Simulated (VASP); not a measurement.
# MgO (P-6m2) in VASP: further runs

MgO is run at these levels: LDA; tasks: single point.

Everything below comes from runs of VASP 6.6.1. Logs are shortened: lines on timing, memory, paths and dates and some standing lists are left out, and cuts for length are marked.

**1. The cell of the first run**

It takes space group P-6m2 (No. 187, hexagonal). Conventional cell: a = 2.982 Å, b = 2.982 Å, c = 2.639 Å, α = 90.00°, β = 90.00°, γ = 120.00°. Within 2.9 Å of Mg (site symmetry -6m2) lie 6 O at 2.17 Å and 2 Mg at 2.64 Å. O (site symmetry -6m2) has 6 Mg at 2.17 Å and 2 O at 2.64 Å within 2.9 Å.

**2. Single point, LDA (strain +0.015 along x and y, -0.015 along z)**

Contents of INCAR:

```
SYSTEM = MgO
PREC = Accurate
ENCUT = 600
EDIFF = 1E-6
ISMEAR = 0
SIGMA = 0.05
LREAL = .False.
LASPH = .True.
NELM = 120
ALGO = Normal
ISIF = 2
LWAVE = .False.
LCHARG = .False.
NBANDS = 15
GGA_COMPAT = .False.
```

Contents of KPOINTS:

```
regular mesh
0
Gamma
  9 9 8
  0 0 0
```

Contents of POSCAR:

```
MgO
1.0
    2.9820912170      0.0000000000      0.0000000000
   -1.4910456085      2.5825667503      0.0000000000
    0.0000000000      0.0000000000      2.6394848000
Mg O
1 1
Direct
    0.0000000000      0.0000000000      0.0000000000
    0.3333333333      0.6666666667      0.5000000000
```

Potentials or basis: VASP PAW LDA potentials, release 64 (Mg_sv, O).

Launch:

```
$ cat potpaw_LDA.64/Mg_sv/POTCAR potpaw_LDA.64/O/POTCAR > POTCAR
$ mpirun -np 1 vasp_std > vasp.out
```

OUTCAR:

```text
SYSTEM = MgO
   PREC = Accurate
   ENCUT = 600
   EDIFF = 1E-6
   ISMEAR = 0
   LREAL = .False.
   LASPH = .True.
   NELM = 120
   ISIF = 2

 ion  position               nearest neighbor table
   1  0.000  0.000  0.000-
   2  0.333  0.667  0.500-

  LATTYP: Found a hexagonal cell.
 ALAT       =     2.9820912170
 C/A-ratio  =     0.8851120264

  Lattice vectors:

 A1 = (   2.9820912170,   0.0000000000,   0.0000000000)
 A2 = (  -1.4910456085,   2.5825667503,   0.0000000000)
 A3 = (   0.0000000000,   0.0000000000,   2.6394848000)

Analysis of symmetry for initial positions (statically):
=====================================================================
 Subroutine PRICEL returns:
 Original cell was already a primitive cell.

 Routine SETGRP: Setting up the symmetry group for a
 hexagonal supercell.

 Subroutine GETGRP returns: Found 12 space group operations
 (whereof 12 operations were pure point group operations)
 out of a pool of 24 trial point group operations.

The static configuration has the point symmetry D_3h.

Analysis of symmetry for dynamics (positions and initial velocities):
=====================================================================
 Subroutine PRICEL returns:
 Original cell was already a primitive cell.

 Routine SETGRP: Setting up the symmetry group for a
 hexagonal supercell.

 Subroutine GETGRP returns: Found 12 space group operations
 (whereof 12 operations were pure point group operations)
 out of a pool of 24 trial point group operations.

The dynamic configuration has the point symmetry D_3h.

 Subroutine INISYM returns: Found 12 space group operations
 (whereof 12 operations are pure point group operations),
 and found     1 'primitive' translations

----------------------------------------------------------------------------------------

                                     Primitive cell

  volume of cell :      20.3279

  direct lattice vectors                    reciprocal lattice vectors
     2.982091217  0.000000000  0.000000000     0.335335148  0.193605838  0.000000000
    -1.491045608  2.582566750  0.000000000     0.000000000  0.387211676  0.000000000
     0.000000000  0.000000000  2.639484800     0.000000000  0.000000000  0.378861814

  length of vectors
     2.982091217  2.982091217  2.639484800     0.387211676  0.387211676  0.378861814

  position of ions in fractional coordinates (direct lattice)
     0.000000000  0.000000000  0.000000000
     0.333333333  0.666666667  0.500000000

  ion indices of the primitive-cell ions
   primitive index   ion index
                 1           1
                 2           2

----------------------------------------------------------------------------------------

 KPOINTS: regular mesh

Automatic generation of k-mesh.
 Grid dimensions read from file:
 generate k-points for:    9    9    8

 Generating k-lattice:

  Cartesian coordinates                     Fractional coordinates (reciprocal lattice)
     0.037259461  0.021511760  0.000000000     0.111111111 -0.000000000  0.000000000
     0.000000000  0.043023520  0.000000000     0.000000000  0.111111111  0.000000000
     0.000000000  0.000000000  0.047357727     0.000000000  0.000000000  0.125000000

  Length of vectors
     0.043023520  0.043023520  0.047357727

  Shift w.r.t. Gamma in fractional coordinates (k-lattice)
     0.000000000  0.000000000  0.000000000

 Subroutine IBZKPT returns following result:
 ===========================================

 Found     60 irreducible k-points:

 Following reciprocal coordinates:
            Coordinates               Weight
  0.000000  0.000000  0.000000      1.000000
  0.111111 -0.000000  0.000000      6.000000
  0.222222  0.000000  0.000000      6.000000
  0.333333 -0.000000  0.000000      6.000000
  0.444444  0.000000  0.000000      6.000000
  0.111111  0.111111  0.000000      6.000000
[... 16 lines left out ...]
  0.333333  0.222222  0.125000     24.000000
  0.333333  0.333333  0.125000      4.000000
 [... further k-points ...]
   k-points           NKPTS =     60   k-points in BZ     NKDIM =     60   number of bands    NBANDS=     15
   number of dos      NEDOS =    301   number of ions     NIONS =      2
   total plane-waves  NPLWV =  13824
   dimension x,y,z NGX =    24 NGY =   24 NGZ =   24
   dimension x,y,z NGXF=    48 NGYF=   48 NGZF=   48
   ions per type =               1   1
   NGX,Y,Z   is equivalent  to a cutoff of  13.38, 13.38, 15.12 a.u.
   NGXF,Y,Z  is equivalent  to a cutoff of  26.76, 26.76, 30.23 a.u.
 SYSTEM =  MgO
   PREC   = accura    normal or accurate (medium, high low for compatibility)
   ISTART =      0    job   : 0-new  1-cont  2-samecut
   ICHARG =      2    charge: 1-file 2-atom 10-const
   ISPIN  =      1    spin polarized calculation?
   LNONCOLLINEAR =      F non collinear calculations
   LSORBIT =      F    spin-orbit coupling
   LASPH  =      T    aspherical Exc in radial PAW
   ENCUT  =  600.0 eV  44.10 Ry    6.64 a.u.   5.96  5.96  5.27*2*pi/ulx,y,z
   NELM   =    120;   NELMIN=  2; NELMDL= -5     # of ELM steps
   EDIFF  = 0.1E-05   stopping-criterion for ELM
   LREAL  =      F    real-space projection
   EDIFFG = 0.1E-04   stopping-criterion for IOM
   NSW    =      0    number of steps for IOM
   IBRION =     -1    ionic relax: 0-MD 1-quasi-New 2-CG
   NFREE  =      0    steps in history (QN), initial steepest desc. (CG)
   ISIF   =      2    stress and relaxation
   ISYM   =      2    0-nonsym 1-usesym 2-fastsym
   POTIM  = 0.5000    time-step for ionic-motion
   TEBEG  =    0.0;   TEEND  =   0.0 temperature during run
   PSTRESS=    0.0 pullay stress
   NELECT =      16.0000    total number of electrons
   NUPDOWN=      -1.0000    fix difference up-down
   EMIN   =  10.00;   EMAX   =-10.00  energy-range for DOS
   EFERMI =   0.00;   METHOD = LEGACY
   ISMEAR =     0;   SIGMA  =   0.05  broadening in eV -4-tet -1-fermi 0-gaus
   EFERMI_NEDOS =   21; number of points for ismear=-14 and -15
   IALGO  =     38    algorithm
   IMIX   =      4    mixing-type and parameters
     AMIX     =   0.40;   BMIX     =  1.00
     AMIX_MAG =   1.60;   BMIX_MAG =  1.00
  volume/ion in A,a.u.               =      10.16        68.59
  Fermi-wavevector in a.u.,A,eV,Ry     =   1.511533  2.856383 31.085663  2.284732
  Thomas-Fermi vector in A             =   2.621577
   LORBIT       =      0    0 simple, 1 ext, 2 COOP (PROOUT), +10 PAW based schemes
   GGA     = CA    functional components
   LHFCALC =     F    Hartree Fock is set to
   AEXX    =    0.0000 exact exchange contribution
   IVDW    =     0    specifies the selected vdW correction
   LEPSILON=     F    determine dielectric tensor
   LRPA    =     F    only Hartree local field effects (RPA)
 non-spin polarized calculation
 Gauss-broadening in eV      SIGMA  =   0.05
  energy-cutoff  :      600.00
  volume of cell :       20.33
 maximum number of plane-waves:       708
 NGX is ok and might be reduce to    24
   NGX = 11   NGY = 11   NGZ = 11

 number of electron      16.0000000 magnetization

 Free energy of the ion-electron system (eV)
  ---------------------------------------------------
  ext. energy  EPLUGINS =         0.00000000
  ---------------------------------------------------
  free energy    TOTEN  =       -12.47973165 eV

  energy without entropy =      -12.47973165  energy(sigma->0) =      -12.47973165

 E-fermi :   3.1970     XC(G=0): -11.4694

 val. band max:        2.8273584371   @ k =   0.3333   0.3333   0.0000
 cond. band min:       5.5015202760   @ k =   0.0000   0.0000   0.0000
 fundamental gap:      2.6741618389
 Fermi energy:         3.1970134577

 k-point     1 :       0.0000    0.0000    0.0000
  band No.  band energies     occupation
      1     -69.8009      2.00000
      2     -37.2767      2.00000
      3     -37.2767      2.00000
      4     -37.2319      2.00000
      5     -14.4816      2.00000
      6       1.8611      2.00000
      7       1.8611      2.00000
      8       2.4818      2.00000
      9       5.5015      0.00000
     10      14.3626      0.00000
     11      17.3730      0.00000
     12      17.3730      0.00000
     13      21.9031      0.00000
     14      23.5877      0.00000
     15      24.5885      0.00000

 k-point     2 :       0.1111   -0.0000    0.0000
  band No.  band energies     occupation
      1     -69.8000      2.00000
      2     -37.2844      2.00000
      3     -37.2785      2.00000
      4     -37.2311      2.00000
      5     -14.3754      2.00000
      6       1.0856      2.00000
      7       1.7725      2.00000
      8       2.5156      2.00000
      9       6.2580      0.00000
     10      14.1634      0.00000
     11      16.6205      0.00000
     12      17.6898      0.00000
     13      23.0022      0.00000
     14      23.4017      0.00000
     15      24.7790      0.00000

 k-point     3 :       0.2222    0.0000    0.0000
  band No.  band energies     occupation
      1     -69.7983      2.00000
      2     -37.3036      2.00000
      3     -37.2829      2.00000
      4     -37.2292      2.00000
      5     -14.0930      2.00000
      6      -0.2973      2.00000
      7       1.5584      2.00000
      8       2.6031      2.00000
      9       7.5661      0.00000
     10      13.2649      0.00000
     11      16.3534      0.00000
     12      18.4608      0.00000
     13      22.8947      0.00000
     14      23.0168      0.00000
     15      25.4776      0.00000

 k-point     4 :       0.3333   -0.0000    0.0000
  band No.  band energies     occupation
      1     -69.7962      2.00000
      2     -37.3252      2.00000
      3     -37.2879      2.00000
      4     -37.2270      2.00000
      5     -13.7435      2.00000
      6      -1.5142      2.00000
      7       1.3304      2.00000
      8       2.7065      2.00000
      9       8.5553      0.00000
     10      12.5907      0.00000
     11      16.2812      0.00000
     12      19.2444      0.00000
     13      22.2687      0.00000
     14      23.2035      0.00000
     15      26.9881      0.00000
[... 307 lines left out ...]
 k-point    22 :       0.2222    0.2222    0.1250
  band No.  band energies     occupation
      1     -69.7933      2.00000
      2     -37.3236      2.00000
      3     -37.2962      2.00000
      4     -37.2452      2.00000
      5     -13.4702      2.00000
      6      -1.3498      2.00000
      7       0.5259      2.00000
      8       2.0266      2.00000
      9       9.7840      0.00000
     10      12.6797      0.00000
     11      16.3941      0.00000
     12      18.3115      0.00000
     13      21.2898      0.00000
     14      22.6121      0.00000
     15      26.8334      0.00000

 k-point    23 :       0.3333    0.2222    0.1250
  band No.  band energies     occupation
      1     -69.7923      2.00000
      2     -37.3286      2.00000
      3     -37.3044      2.00000
      4     -37.2439      2.00000
      5     -13.2875      2.00000
      6      -1.5673      2.00000
      7      -0.0392      2.00000
      8       2.1264      2.00000
      9      10.3090      0.00000
     10      12.8987      0.00000
     11      15.6098      0.00000
     12      19.1106      0.00000
     13      20.4347      0.00000
     14      23.3841      0.00000
     15      26.8095      0.00000

 k-point    24 :       0.3333    0.3333    0.1250
  band No.  band energies     occupation
      1     -69.7918      2.00000
      2     -37.3219      2.00000
      3     -37.3156      2.00000
      4     -37.2433      2.00000
      5     -13.2248      2.00000
      6      -1.0049      2.00000
      7      -0.9560      2.00000
      8       2.1616      2.00000
      9      10.6606      0.00000
     10      13.3407      0.00000
     11      14.9409      0.00000
     12      19.5031      0.00000
     13      20.2926      0.00000
     14      23.2896      0.00000
     15      26.6161      0.00000

 [... further k-points ...]
[... 5 lines left out ...]
  --------------------------------------------------------------------------------------
  -------------------------------------------------------------------------------------
  Total       -1.8842326     -1.8842326     -0.1344885      0.0000000     -0.0000000      0.0000000
  in kB     -148.5092283   -148.5092283    -10.5999543      0.0000000     -0.0000000      0.0000000
  external PRESSURE =    -102.5394703 kB  Pullay stress =       0.0000000 kB

 VOLUME and BASIS-vectors are now :
 -----------------------------------------------------------------------------
  energy-cutoff  :      600.00
  volume of cell :       20.33
      direct lattice vectors                 reciprocal lattice vectors
     2.982091217  0.000000000  0.000000000     0.335335148  0.193605838  0.000000000
    -1.491045608  2.582566750  0.000000000     0.000000000  0.387211676  0.000000000
     0.000000000  0.000000000  2.639484800     0.000000000  0.000000000  0.378861814

 POSITION                                       TOTAL-FORCE (eV/Angst)
 -----------------------------------------------------------------------------------
      0.00000      0.00000      0.00000         0.000000      0.000000      0.000000
     -0.00000      1.72171      1.31974        -0.000000      0.000000      0.000000
 -----------------------------------------------------------------------------------
    total drift:                                0.000000     -0.000000     -0.000000

  FREE ENERGIE OF THE ION-ELECTRON SYSTEM (eV)
  ---------------------------------------------------
  free  energy   TOTEN  =       -12.4797316536 eV

  energy  without entropy=      -12.4797316536  energy(sigma->0) =      -12.47973165
```

It took 17 s on 1 thread of Intel Xeon Platinum 8259CL at 2.50GHz (Skylake/Cascade Lake), shared host; peak memory 0.13 GiB.

Results:

- Free energy: -12.4797 eV
- Pressure: -10.3 GPa
- Band gap on the k mesh: 2.67 eV, indirect (least direct gap 3.02 eV)

Caveat: the cell differs from its parent crystal (strain +0.015 along x and y, -0.015 along z); the cutoff is under 1.25 times the usual one of these potentials, so pressure, stress and relaxed cells hold a basis-set (Pulay) error. A k mesh can miss the band edges.

**3. Single point, LDA (strain +0.015 along x and y, +0.000 along z)**

Contents of INCAR:

```
PREC = Accurate
ENCUT = 600
EDIFF = 1E-6
ISMEAR = 0
SIGMA = 0.05
LREAL = F
LASPH = T
NELM = 120
ALGO = Normal
ISIF = 2
LWAVE = F
LCHARG = T
GGA = CA
LELF = T
LVHAR = T
NBANDS = 15
GGA_COMPAT = F
```

Contents of KPOINTS:

```
regular mesh
0
Gamma
  9 9 8
```

POSCAR: that of step 2 with these lines changed.

```diff
@@ -4,3 +4,3 @@
    -1.4910456085      2.5825667503      0.0000000000
-    0.0000000000      0.0000000000      2.6394848000
+    0.0000000000      0.0000000000      2.6796800000
 Mg O
```

Potentials or basis: VASP PAW LDA potentials, release 64 (Mg_sv, O).

Launch:

```
$ cat potpaw_LDA.64/Mg_sv/POTCAR potpaw_LDA.64/O/POTCAR > POTCAR
$ mpirun -np 1 vasp_std > vasp.out
```

It took 22 s on 1 thread of Intel Xeon Platinum 8259CL at 2.50GHz (Skylake/Cascade Lake), shared host; peak memory 0.13 GiB.

Results (log left out):

* Free energy: -12.4718 eV
* Pressure: -12.3 GPa
* Band gap on the k mesh: 2.67 eV, indirect (least direct gap 3.04 eV)

Stress tensor (GPa, compression positive):
```
-14.13   0.00   0.00
  0.00 -14.13   0.00
  0.00   0.00  -8.75
```

Levels at points of the mesh, in eV from the valence-band top:
| k point | band 5 | band 6 | band 7 | band 8 | band 9 | band 10 | band 11 | band 12 |
| --- | --- | --- | --- | --- | --- | --- | --- | --- |
| (0.00, 0.00, 0.00) | -17.11 | -0.76 | -0.76 | -0.37 | 2.67 | 11.51 | 14.75 | 14.75 |
| (0.00, 0.00, 0.50) | -15.98 | -5.33 | -0.23 | -0.23 | 7.71 | 8.64 | 16.94 | 16.94 |

Caveat: the cell differs from its parent crystal (strain +0.015 along x and y, +0.000 along z); the cutoff is under 1.25 times the usual one of these potentials, so pressure, stress and relaxed cells hold a basis-set (Pulay) error. A k mesh can miss the band edges.

**4. Single point, LDA (strain +0.030 along x and y, -0.015 along z)**

Contents of INCAR:

```
SYSTEM = MgO
PREC     = Accurate       ! precision mode
ENCUT    = 600            ! plane-wave cutoff, eV
EDIFF    = 1E-6           ! SCF threshold, eV
ISMEAR   = 0              ! smearing method
SIGMA    = 0.05           ! smearing width, eV
LREAL    = .False.        ! projectors in reciprocal space
LASPH    = .True.         ! aspherical terms in the spheres
NELM     = 120            ! most SCF steps
ALGO     = Normal         ! electronic algorithm
ISIF     = 2              ! what is computed and relaxed
LWAVE    = .False.        ! write WAVECAR
LCHARG   = .False.        ! write CHGCAR
NBANDS   = 15             ! bands
GGA_COMPAT= .False.
```

Contents of KPOINTS:

```
regular mesh
0
Gamma
  9 9 8
  0 0 0
```

Contents of POSCAR:

```
MgO
1.0
    3.0261615305      0.0000000000      0.0000000000
   -1.5130807653      2.6207327614      0.0000000000
    0.0000000000      0.0000000000      2.6394848000
Mg O
1 1
Direct
    0.0000000000      0.0000000000      0.0000000000
    0.3333333333      0.6666666667      0.5000000000
```

Launch:

```
$ cat potpaw_LDA.64/Mg_sv/POTCAR potpaw_LDA.64/O/POTCAR > POTCAR
$ mpirun -np 1 vasp_std > vasp.out
```

It took 21 s on 1 thread of Intel Xeon Platinum 8259CL at 2.50GHz (Skylake/Cascade Lake), shared host; peak memory 0.13 GiB.

The run converged. Its results:

```yaml
Free_energy: -12.4175 eV
Pressure: -13.0 GPa
Band_gap_on_the_k_mesh: 2.36 eV, indirect (least direct gap 2.68 eV)
```

Stress tensor (GPa, compression positive):
```
-19.53   0.00   0.00
  0.00 -19.53   0.00
  0.00   0.00  -0.07
```

Levels at points of the mesh, in eV from the valence-band top:
| k point | band 5 | band 6 | band 7 | band 8 | band 9 | band 10 | band 11 | band 12 |
| --- | --- | --- | --- | --- | --- | --- | --- | --- |
| (0.00, 0.00, 0.00) | -17.27 | -1.12 | -1.12 | -0.32 | 2.36 | 11.43 | 14.01 | 14.01 |
| (0.00, 0.00, 0.50) | -16.08 | -5.39 | -0.52 | -0.52 | 7.22 | 8.50 | 16.54 | 16.54 |

Caveat: the cell differs from its parent crystal (strain +0.030 along x and y, -0.015 along z); the cutoff is under 1.25 times the usual one of these potentials, so pressure, stress and relaxed cells hold a basis-set (Pulay) error. A k mesh can miss the band edges.

[end of part 1 of 2]

Refining the calculation:

There is a fault in the input of some of the VASP runs behind these results. With these potentials the plane-wave cutoff is too low for an accurate stress. An incomplete basis shows most in the stress, where it acts as a false pressure (Pulay stress), and so also in a relaxed cell. The usual choice for stresses is about 1.3 times the largest ENMAX.

The runs in the next table were repeated with the change shown and all else as before. No other runs are compared here.

| run | change | quantity | first run | second run |
| --- | --- | --- | --- | --- |
| MgO, LDA, 9×9×8 mesh, Mg_sv, input cell of 10.16 Å³ per atom | ENCUT 600 → 650 | pressure (GPa) | -10.25 | -10.58 |
| MgO, LDA, 9×9×8 mesh, Mg_sv, input cell of 10.32 Å³ per atom | ENCUT 600 → 650 | pressure (GPa) | -12.33 | -12.65 |
| MgO, LDA, 9×9×8 mesh, Mg_sv, input cell of 10.47 Å³ per atom | ENCUT 600 → 650 | pressure (GPa) | -13.04 | -13.35 |

As far as this setting goes, the second runs' values are the better ones. The other settings and the input cells are as before, and weren't tested. What the text above works out from the first values needs another look.

All runs used VASP 6.6.1, the later ones in a build with local bug fixes that don't change this comparison. The second runs took 9 s to 12 s each on one core of an Intel Xeon, on a shared host.
